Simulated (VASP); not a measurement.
Set up this calculation in VASP 6.6.1, as the native input.

| Quantity | Value |
| --- | --- |
| Task | relaxation of cell and atoms |
| Functional | RPBE |
| Potentials or basis | VASP PAW PBE potentials, release 64 (Si, Ge_d) |
| Cutoff | 600 eV |
| k mesh | 11 × 11 × 3 |
| Occupations | gaussian, width 0.05 eV |
| Spin | no spin polarisation |
| Further INCAR settings | ALGO = Normal; EDIFF = 1e-06; IBRION = 2; EDIFFG = -0.01; NSW = 60; ISIF = 3 |

The structure of Si3Ge lies in POSCAR:

```
Si3Ge
1.0
    2.7150000000      0.0000000000      0.0000000000
   -1.3575000000      2.3512600000      0.0000000000
    0.0000000000      0.0000000000     10.1106100000
Si Ge
3 1
Direct
    0.0000000000      0.0000000000      0.5000000000
    0.0000000000      0.0000000000      0.7435600000
    0.0000000000      0.0000000000      0.2564400000
    0.0000000000      0.0000000000      0.0000000000
```

The input as run:

INCAR

```
  PREC = Accurate
  ENCUT = 600
  EDIFF = 1E-6
  ISMEAR = 0
  SIGMA = 0.05
  LREAL = False
  LASPH = True
  NELM = 60
  ALGO = Normal
  ISIF = 3
  LWAVE = False
  LCHARG = False
  GGA = RP
  IBRION = 2
  NSW = 60
  EDIFFG = -0.01
```

KPOINTS

```
regular mesh
0
Gamma
  11 11 3
```

Potentials or basis: VASP PAW PBE potentials, release 64 (Si, Ge_d).

The run is started by

```sh
$ cat potpaw_PBE.64/Si/POTCAR potpaw_PBE.64/Ge_d/POTCAR > POTCAR
$ mpirun -np 1 vasp_std > vasp.out
```

Results of the run:

```json
{
 "Relaxed volume": "16.42 Å³/atom",
 "Relaxed cell": "a = 2.715 Å, b = 2.715 Å, c = 10.293 Å, α = 90.00°, β = 90.00°, γ = 120.00°",
 "Space group after relaxing": "P6/mmm (No. 191)",
 "Energy gained by relaxing": "4.9 meV/atom",
 "Ionic steps": "10",
 "Pressure after relaxing": "0.0 GPa",
 "Largest force after relaxing": "0.003 eV/Å"
}
```

Caveat: the PAW data sets were made with another functional, which shifts forces and pressure a little.

Run time: 2.5 min on 1 thread of Intel(R) Xeon(R) Platinum 8259CL CPU @ 2.50GHz (Skylake/Cascade Lake), with other jobs on the host, peak memory 0.23 GiB.

Refining the calculation:

The output of the VASP run above holds a warning:

```
Your highest band is occupied at some k-points! Unless you are
performing a calculation for an insulator or semiconductor, without
unoccupied bands, you have included TOO FEW BANDS!! Please increase
the parameter NBANDS in file INCAR to ensure that the highest band
is unoccupied at all k-points. It is always recommended to include
a few unoccupied bands to accelerate the convergence of
molecular-dynamics runs (even for insulators or semiconductors),
since the presence of unoccupied bands improves wavefunction
prediction and helps to suppress 'band-crossings'.
```

With 17 bands the highest one wasn't always empty. A run without an empty band can't tell whether further states should be occupied, and if they should, its results are off.

So the calculation was run again with this line in the INCAR, all else as before:

```
NBANDS = 24
```

The warning no longer appears.

|  | first run | second run |
| --- | --- | --- |
| relaxed volume per atom (Å³) | 16.42 | 16.42 |
| relaxed length of the first cell vector (Å) | 2.715 | 2.715 |
| relaxed length of the third cell vector (Å) | 10.293 | 10.291 |

Here the values hardly move, which could only be known by checking.

Both runs used VASP 6.6.1, the later one in a build with local bug fixes. The second took 176 s on one core of an Intel Xeon 6975P-C, on a shared host.
